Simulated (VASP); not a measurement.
# WS2 (Tungstenite) (P6_3/mmc) in VASP: notebook

Runs on WS2 (Tungstenite). Level: PBE. Tasks: Born charges and dielectric tensor, G0W0 quasiparticle levels.

Everything below comes from runs of VASP 6.6.1. Logs are shortened: lines on timing, memory, paths and dates and some standing lists are left out, and cuts for length are marked.

## (1) The crystal as given

The structure is hexagonal, space group P6_3/mmc (No. 194). The conventional cell has a = 3.180 Å, b = 3.180 Å, c = 12.500 Å, α = 90.00°, β = 90.00°, γ = 120.00°. Around W (site symmetry -6m2) lie 6 S at 2.41 Å. S (site symmetry 3m) has 3 W at 2.41 Å as nearest neighbours.

## (2) Born charges and dielectric tensor, PBE

Input file INCAR:

```
SYSTEM = WS2
  ALGO = Fast
  EDIFF = 1E-8
  ENCUT = 520
  GGA = PE
  ISIF = 2
  ISMEAR = 0
  KPAR = 4
  LASPH = .True.
  LCHARG = .False.
  LEPSILON = .True.
  LREAL = .False.
  LWAVE = .False.
  NELM = 100
  PREC = Accurate
  SIGMA = 0.02
```

Input file KPOINTS:

```
k-points
0
Gamma
  10 10 4
  0 0 0
```

Input file POSCAR:

```
WS2
1.0
    3.1800000000      0.0000000000      0.0000000000
   -1.5900000000      2.7539607840      0.0000000000
    0.0000000000      0.0000000000     12.5000000000
W S
2 4
Direct
    0.6666666667      0.3333333333      0.7500000000
    0.3333333333      0.6666666667      0.2500000000
    0.6666666667      0.3333333333      0.3750000000
    0.3333333333      0.6666666667      0.8750000000
    0.6666666667      0.3333333333      0.1250000000
    0.3333333333      0.6666666667      0.6250000000
```

Potentials or basis: VASP PAW PBE potentials, release 64 (W_sv, S).

Launch:

```
$ cat potpaw_PBE.64/W_sv/POTCAR potpaw_PBE.64/S/POTCAR > POTCAR
$ mpirun -np 4 vasp_std > vasp.out
```

OUTCAR:

```text
SYSTEM = WS2
   EDIFF = 1E-8
   ENCUT = 520
   GGA = PE
   ISIF = 2
   ISMEAR = 0
   LASPH = .True.
   LEPSILON = .True.
   LREAL = .False.
   NELM = 100
   PREC = Accurate

 ion  position               nearest neighbor table
   1  0.667  0.333  0.750-   4 2.41   6 2.41   4 2.41   6 2.41   4 2.41   6 2.41
   2  0.333  0.667  0.250-   3 2.41   5 2.41   3 2.41   5 2.41   3 2.41   5 2.41
   3  0.667  0.333  0.375-   2 2.41   2 2.41   2 2.41
   4  0.333  0.667  0.875-   1 2.41   1 2.41   1 2.41
   5  0.667  0.333  0.125-   2 2.41   2 2.41   2 2.41
   6  0.333  0.667  0.625-   1 2.41   1 2.41   1 2.41

  LATTYP: Found a hexagonal cell.
 ALAT       =     3.1800000000
 C/A-ratio  =     3.9308176101

  Lattice vectors:

 A1 = (   3.1800000000,   0.0000000000,   0.0000000000)
 A2 = (  -1.5900000000,   2.7539607840,   0.0000000000)
 A3 = (   0.0000000000,   0.0000000000,  12.5000000000)

Analysis of symmetry for initial positions (statically):
=====================================================================
 Subroutine PRICEL returns:
 Original cell was already a primitive cell.

 Routine SETGRP: Setting up the symmetry group for a
 hexagonal supercell.

 Subroutine GETGRP returns: Found 24 space group operations
 (whereof 12 operations were pure point group operations)
 out of a pool of 24 trial point group operations.

The static configuration has the point symmetry D_3d.
 The point group associated with its full space group is D_6h.

Analysis of symmetry for dynamics (positions and initial velocities):
=====================================================================
 Subroutine PRICEL returns:
 Original cell was already a primitive cell.

 Routine SETGRP: Setting up the symmetry group for a
 hexagonal supercell.

 Subroutine GETGRP returns: Found 24 space group operations
 (whereof 12 operations were pure point group operations)
 out of a pool of 24 trial point group operations.

The dynamic configuration has the point symmetry D_3d.
 The point group associated with its full space group is D_6h.

 Subroutine INISYM returns: Found 24 space group operations
 (whereof 12 operations are pure point group operations),
 and found     1 'primitive' translations

----------------------------------------------------------------------------------------

[... 996 lines left out ...]

  FREE ENERGIE OF THE ION-ELECTRON SYSTEM (eV)
  ---------------------------------------------------
  free  energy   TOTEN  =       -47.2811954024 eV

  energy  without entropy=      -47.2811954024  energy(sigma->0) =      -47.28119540

 HEAD OF MICROSCOPIC STATIC DIELECTRIC TENSOR (INDEPENDENT PARTICLE, excluding Hartree and local field effects)
 ------------------------------------------------------
          14.312944     0.000000     0.000000
           0.000000    14.312944     0.000000
           0.000000     0.000000     8.817498
 ------------------------------------------------------

 Free energy of the ion-electron system (eV)
  ---------------------------------------------------
  ---------------------------------------------------
  free energy    TOTEN  =        -4.07712409 eV

  energy without entropy =       -4.07712409

------------------------ aborting loop because EDIFF is reached ----------------------------------------

--------------------------------------- Ionic step        2  -------------------------------------------

------------------------ aborting loop because EDIFF is reached ----------------------------------------

--------------------------------------- Ionic step        3  -------------------------------------------

 Free energy of the ion-electron system (eV)
  ---------------------------------------------------
  ---------------------------------------------------
  free energy    TOTEN  =        -1.50301104 eV

  energy without entropy =       -1.50301104

------------------------ aborting loop because EDIFF is reached ----------------------------------------

 PIEZOELECTRIC TENSOR FIELD DIRECTION 3  (e Angst)
 -----------------------------------------------------------------------------
    -0.00017 -0.00000  0.00000           (  0.00001  0.00000  0.00000)
     0.00000 -0.00017  0.00000           (  0.00000  0.00001 -0.00000)
     0.00000 -0.00000 -0.00195           (  0.00000 -0.00000 -0.00001)

 PIEZOELECTRIC TENSOR FIELD DIRECTION 3  (C/m^2)
 -----------------------------------------------------------------------------
    -0.00002 -0.00000  0.00000
     0.00000 -0.00002  0.00000
     0.00000 -0.00000 -0.00029

 MACROSCOPIC STATIC DIELECTRIC TENSOR (including local field effects in DFT)
 ------------------------------------------------------
          13.641037     0.000000     0.000000
           0.000000    13.641037    -0.000000
           0.000000    -0.000000     5.637941
 ------------------------------------------------------

 PIEZOELECTRIC TENSOR (including local field effects)  for field in x, y, z        (e  Angst)
          XX          YY          ZZ          XY          YZ          ZX
  --------------------------------------------------------------------------------
  x     0.00000     0.00000     0.00000     0.00000     0.00000     0.00000
  y     0.00000     0.00000     0.00000     0.00000     0.00000     0.00000
  z     0.00000     0.00000     0.00000     0.00000     0.00000     0.00000

 PIEZOELECTRIC TENSOR (including local field effects)  for field in x, y, z        (C/m^2)
          XX          YY          ZZ          XY          YZ          ZX
  --------------------------------------------------------------------------------
  x     0.00000     0.00000     0.00000     0.00000     0.00000     0.00000
  y     0.00000     0.00000     0.00000     0.00000     0.00000     0.00000
  z     0.00000     0.00000     0.00000     0.00000     0.00000     0.00000

 BORN EFFECTIVE CHARGES (including local field effects) (in |e|, cummulative output)
 ---------------------------------------------------------------------------------
 ion    1
    1    -0.50354     0.00000     0.00000
    2     0.00000    -0.50354     0.00000
    3     0.00000     0.00000    -0.39118
 ion    2
    1    -0.50354     0.00000     0.00000
    2     0.00000    -0.50354     0.00000
    3     0.00000     0.00000    -0.39118
 ion    3
    1     0.25177     0.00000     0.00000
    2     0.00000     0.25177     0.00000
    3     0.00000    -0.00000     0.19559
 ion    4
    1     0.25177     0.00000     0.00000
    2     0.00000     0.25177     0.00000
    3    -0.00000     0.00000     0.19559
 ion    5
    1     0.25177     0.00000     0.00000
    2     0.00000     0.25177    -0.00000
    3     0.00000     0.00000     0.19559
 ion    6
    1     0.25177     0.00000     0.00000
    2     0.00000     0.25177     0.00000
    3     0.00000    -0.00000     0.19559
```

OSZICAR:

```text
N       E                     dE             d eps       ncg     rms          rms(c)
[... 12 lines left out ...]
RMM:  11    -0.150299176943E+01   -0.17436E-04   -0.32400E-05  5040   0.359E-03    0.681E-04
RMM:  12    -0.150299422950E+01   -0.24601E-05    0.34260E-05  5363   0.224E-03    0.188E-03
RMM:  13    -0.150300630180E+01   -0.12072E-04    0.26874E-05  5124   0.137E-03    0.756E-04
RMM:  14    -0.150301346369E+01   -0.71619E-05    0.13044E-05  5308   0.949E-04    0.126E-04
RMM:  15    -0.150301223943E+01    0.12243E-05    0.12859E-05  4617   0.651E-04    0.143E-04
RMM:  16    -0.150301223296E+01    0.64699E-08    0.76047E-06  4045   0.604E-04    0.136E-04
RMM:  17    -0.150301158536E+01    0.64760E-06    0.13744E-05  4342   0.611E-04    0.510E-05
RMM:  18    -0.150301111592E+01    0.46945E-06    0.10825E-05  4180   0.602E-04    0.138E-05
RMM:  19    -0.150301103848E+01    0.77435E-07    0.14948E-05  3768   0.596E-04    0.841E-06
```

Wall time 7.1 min (4 MPI ranks of AMD EPYC 9R45 (Zen 5), shared host); peak memory 0.76 GiB.

Results:

- Band gap on the k mesh: 1.14 eV, indirect (least direct gap 2.09 eV)
- Electronic dielectric tensor (diagonal): 13.64, 13.64, 5.64
- Born charges (mean of the diagonal): W -0.47; S +0.23 e

Electronic dielectric tensor:
```
13.64  0.00  0.00
 0.00 13.64  0.00
 0.00  0.00  5.64
```

Born effective charge tensors (e):
atom 1, W
```
-0.50  0.00  0.00
 0.00 -0.50  0.00
 0.00  0.00 -0.39
```
atom 2, W
```
-0.50  0.00  0.00
 0.00 -0.50  0.00
 0.00  0.00 -0.39
```
atom 3, S
```
0.25 0.00 0.00
0.00 0.25 0.00
0.00 0.00 0.20
```
atom 4, S
```
0.25 0.00 0.00
0.00 0.25 0.00
0.00 0.00 0.20
```
atom 5, S
```
0.25 0.00 0.00
0.00 0.25 0.00
0.00 0.00 0.20
```
atom 6, S
```
0.25 0.00 0.00
0.00 0.25 0.00
0.00 0.00 0.20
```

Caveat: spin-orbit coupling is left out, which moves the levels of the heavy elements; this functional lacks dispersion, which binds the layers, so the pressure and a relaxed spacing across them are unreliable.

## (3) G0W0 quasiparticle levels, PBE

POSCAR is that of step 2.

Input file INCAR.step1:

```
PREC = Accurate
ENCUT = 500
EDIFF = 1E-8
ISMEAR = 0
SIGMA = 0.01
LREAL = False
LASPH = True
NELM = 80
ALGO = Normal
LWAVE = True
LCHARG = False
GGA = PE
KPAR = 4
```

Input file INCAR.step2:

```
PREC = Accurate
ENCUT = 500
EDIFF = 1E-8
ISMEAR = 0
SIGMA = 0.01
LREAL = False
LASPH = True
NELM = 1
ALGO = Exact
LWAVE = True
LCHARG = False
GGA = PE
NBANDS = 352
LOPTICS = True
ISTART = 1
KPAR = 4
```

Input file INCAR.step3:

```
PREC = Accurate
ENCUT = 500
EDIFF = 1E-8
ISMEAR = 0
SIGMA = 0.01
LREAL = False
LASPH = True
ALGO = EVGW0
LWAVE = False
LCHARG = False
GGA = PE
NELMGW = 1
NBANDS = 352
ENCUTGW = 120
NOMEGA = 50
PRECFOCK = Fast
ISTART = 1
NBANDSGW = 34
KPAR = 4
```

Input file KPOINTS:

```
Automatic mesh
0
Gamma
  4 4 1
```

Potentials or basis: VASP PAW PBE potentials, release 64 (W_sv_GW, S_GW).

Launch:

```
$ cat potpaw_PBE.64/W_sv_GW/POTCAR potpaw_PBE.64/S_GW/POTCAR > POTCAR
$ cp INCAR.step1 INCAR
$ mpirun -np 4 vasp_std > vasp.out
$ cp INCAR.step2 INCAR
$ mpirun -np 4 vasp_std > vasp.out
$ cp INCAR.step3 INCAR
$ mpirun -np 4 vasp_std > vasp.out
```

OUTCAR:

```text
PREC = Accurate
   ENCUT = 500
   EDIFF = 1E-8
   ISMEAR = 0
   LREAL = False
   LASPH = True
   GGA = PE
   NELMGW = 1
   ENCUTGW = 120
   PRECFOCK = Fast
   ISTART = 1

 ion  position               nearest neighbor table
   1  0.667  0.333  0.750-   4 2.41   6 2.41   4 2.41   6 2.41   4 2.41   6 2.41
   2  0.333  0.667  0.250-   3 2.41   5 2.41   3 2.41   5 2.41   3 2.41   5 2.41
   3  0.667  0.333  0.375-   2 2.41   2 2.41   2 2.41
   4  0.333  0.667  0.875-   1 2.41   1 2.41   1 2.41
   5  0.667  0.333  0.125-   2 2.41   2 2.41   2 2.41
   6  0.333  0.667  0.625-   1 2.41   1 2.41   1 2.41

  LATTYP: Found a hexagonal cell.
 ALAT       =     3.1800000000
 C/A-ratio  =     3.9308176101

  Lattice vectors:

[... 156 lines left out ...]
   LEPSILON=     F    determine dielectric tensor
   LRPA    =     F    only Hartree local field effects (RPA)
   LRPAFORCE           =     F    calculate RPA forces
   ENCUTGW             = 120.0    cutoff for response function in eV
   ENCUTGWSOFT         =  96.0    soft cutoff for Coulomb kernel in GW response function in eV
   ENCUTLF             =  -1.0    cutoff for local field effects
   NELMGW              =     1    number of iterations in solving QP/BSE equation
   NELMHF              =     1    number of iterations in the inner HF iteration
   NKREDLFX            =     1    NKREDLFY  =   1   NKREDLFZ  =   1
 non-spin polarized calculation
 Gauss-broadening in eV      SIGMA  =   0.01
  energy-cutoff  :      500.00
  volume of cell :      109.47
 maximum number of plane-waves:      2796
 NGX is ok and might be reduce to    24
  NGX = 14; NGY = 14; NGZ = 56
   NGX = 11   NGY = 11   NGZ = 45
 maximum number of plane-waves:       334
 NGX is ok and might be reduce to    14

 QP shifts <psi_nk| G(iteration)W_0 |psi_nk>: iteration 1
 for sc-GW calculations column KS-energies equals QP-energies in previous step
 and V_xc(KS)=  KS-energies - (<T + V_ion + V_H > + <T+V_H+V_ion>^1  + <V_x>^1)

 k-point   1 :       0.0000    0.0000    0.0000
  band No.  KS-energies  QP-energies   sigma(KS)   V_xc(KS)     V^pw_x(r,r')   Z            occupation Imag(sigma)

      1     -67.1486     -67.9845     -24.0702     -22.6454     -38.6889       0.5867       2.0000       2.7494
      2     -67.1486     -67.9845     -24.0702     -22.6454     -38.6889       0.5867       2.0000       2.7494
      3     -31.3872     -32.5493     -23.0772     -21.3857     -31.9003       0.6870       2.0000       1.5785
      4     -31.3872     -32.5493     -23.0772     -21.3857     -31.9003       0.6870       2.0000       1.5785
      5     -31.2397     -32.3349     -23.1424     -21.5383     -31.7814       0.6828       2.0000       1.3146
      6     -31.2397     -32.3349     -23.1424     -21.5383     -31.7814       0.6828       2.0000       1.3146
[... 140 lines left out ...]
     33      11.6851      12.3550     -14.5340     -15.4001      -9.6170       0.7735       0.0000      -0.4701
     34      12.3536      13.1091     -15.1831     -16.1627     -10.0780       0.7712       0.0000      -0.5350
```

OUTCAR.step1:

```text
PREC = Accurate
   ENCUT = 500
   EDIFF = 1E-8
   ISMEAR = 0
   LREAL = False
[... 353 lines left out ...]
      1.59000      0.91799      4.68750        -0.000000     -0.000000      0.066186
     -0.00000      1.83597     10.93750        -0.000000      0.000000      0.066186
      1.59000      0.91799      1.56250        -0.000000      0.000000     -0.066186
     -0.00000      1.83597      7.81250        -0.000000      0.000000     -0.066186
 -----------------------------------------------------------------------------------
    total drift:                               -0.000000      0.000000     -0.000000

  FREE ENERGIE OF THE ION-ELECTRON SYSTEM (eV)
  ---------------------------------------------------
  free  energy   TOTEN  =       -51.4480734823 eV

  energy  without entropy=      -51.4480734823  energy(sigma->0) =      -51.44807348
```

OUTCAR.step2:

```text
PREC = Accurate
   ENCUT = 500
   EDIFF = 1E-8
   ISMEAR = 0
   LREAL = False
[... 717 lines left out ...]
     0.00000    12.25304    12.25304     9.40158    -0.00000    -0.00000     0.00000
     2.19662    20.08237    20.08237    11.43917    -0.00000    -0.00000     0.00000
     4.39324     7.58874     7.58874    10.12721     0.00000    -0.00000    -0.00000
     6.58986    -4.33830    -4.33830    -2.57271    -0.00000    -0.00000    -0.00000
     8.78648     0.49354     0.49354    -2.98417     0.00000    -0.00000     0.00000
    10.98310     0.31491     0.31491    -4.44459    -0.00000    -0.00000     0.00000
[... 92 lines left out ...]
   215.26882     0.98620     0.98620     0.98578     0.00000    -0.00000    -0.00000
   217.46544     0.98649     0.98649     0.98607     0.00000    -0.00000    -0.00000
```

It took 1.7 min on 4 MPI ranks of Intel Xeon 6975P-C (Granite Rapids), shared host; peak memory 1.2 GiB.

What came out:

| Item | Value |
| --- | --- |
| Band gap on the k mesh, mean-field level | 1.38 eV, indirect (least direct gap 2.24 eV) |
| Quasiparticle gap | 1.99 eV |
| Least direct quasiparticle gap | 3.02 eV |

Caveat: the k mesh is coarse (spacing up to 0.57 Å⁻¹), so the values aren't converged; screening cutoff and mesh are small and nothing is extrapolated, so the quasiparticle values aren't converged; spin-orbit coupling is left out, which moves the levels of the heavy elements; an odd mesh through Γ misses points on the zone boundary, where band edges often lie; this functional lacks dispersion, which binds the layers, so the pressure and a relaxed spacing across them are unreliable.

## (4) The reference run

An earlier run on the cell as given: functional PBEsol; potentials or basis VASP PAW PBE potentials, release 64 (W_sv, S); cutoff 520 eV; k mesh 10 × 10 × 3; occupations fermi-dirac, width 0.05 eV; no spin polarisation.

* Pressure: -2.6 GPa
* Largest force: 0.133 eV/Å
* Band gap on the k mesh: 1.09 eV, indirect (least direct gap 2.08 eV)

## (5) Overview

| task | level | potentials or basis | k mesh | cutoff (eV) | smearing | ladder | GW scheme | GW iterations | cutoff of the response function | frequency points | mesh quality | gap on the mesh (eV) |
| --- | --- | --- | --- | --- | --- | --- | --- | --- | --- | --- | --- | --- |
| Born charges and dielectric tensor | PBE | VASP PAW PBE potentials, release 64 (W_sv, S) | 10 × 10 × 4 | 520 | gaussian 0.02 eV | gaps | - | - | - | - | not flagged | 1.14 |
| G0W0 quasiparticle levels | PBE | VASP PAW PBE potentials, release 64 (W_sv_GW, S_GW) | 4 × 4 × 1 | 500 | gaussian 0.01 eV | free | G0W0 | 1 | 120 | 50 | coarse | - |
| single point | PBEsol | VASP PAW PBE potentials, release 64 (W_sv, S) | 10 × 10 × 3 | 520 | fermi-dirac 0.05 eV | free | - | - | - | - | not flagged | 1.09 |

Alike in all rows: no spin polarisation; cell as given.

Caveats: some runs use coarse meshes; spin-orbit coupling is left out, which moves the levels of the heavy elements; this functional lacks dispersion, which binds the layers, so the pressure and a relaxed spacing across them are unreliable; an odd mesh through Γ misses points on the zone boundary, where band edges often lie (some runs); screening cutoff and mesh are small and nothing is extrapolated, so the quasiparticle values aren't converged (some runs); the PAW data sets were made with another functional, which shifts forces and pressure a little (some runs).

Absolute energies hang on the potentials; compare differences alone.

Follow-up:

There is a warning in the output of one of the VASP runs behind these results (WS2, GW on PBE, 4×4×1 mesh):

```
Automatic setting of frequency mesh for GW failed. Frequency mesh
properly not suitable for determining QP energies. Consider
increasing number of kpoints.
```

The frequency grid, with NOMEGA = 50 and OMEGAMAX left to VASP, is too coarse for a Kohn–Sham gap of 1.38 eV. By default VASP stretches the grid to reach the deepest valence level, and W_sv_GW holds deep semicore states, so few points are left for the transitions near the gap. The warning speaks of k-points, but it appears when OMEGAMAX/NOMEGA is more than about half the Kohn–Sham gap, and a denser frequency grid ends it on the same k mesh.

The run was repeated with these lines in the INCAR, all else as before:

```
NOMEGA = 96
OMEGAMAX = 30
```

The warning no longer appears. A third run, with NOMEGA = 192, tests whether that is enough.

|  | first run | second run | third run |
| --- | --- | --- | --- |
| quasiparticle gap (eV) | 1.99 | 1.85 | 1.84 |
| least direct quasiparticle gap (eV) | 3.02 | 2.87 | 2.86 |

The coarse grid made the gap 0.14 eV wider than the second run's. Refining further moves it by only 0.01 eV, so about 1.84 eV is the value to keep from these settings. The k mesh, the bands and the response cutoff are unchanged, so this says nothing about their convergence.

All runs used VASP 6.6.1, the later ones in a build with local bug fixes that don't change this comparison. The second took 9.0 min on one core of an Intel Xeon Platinum 8259CL, on a shared host.
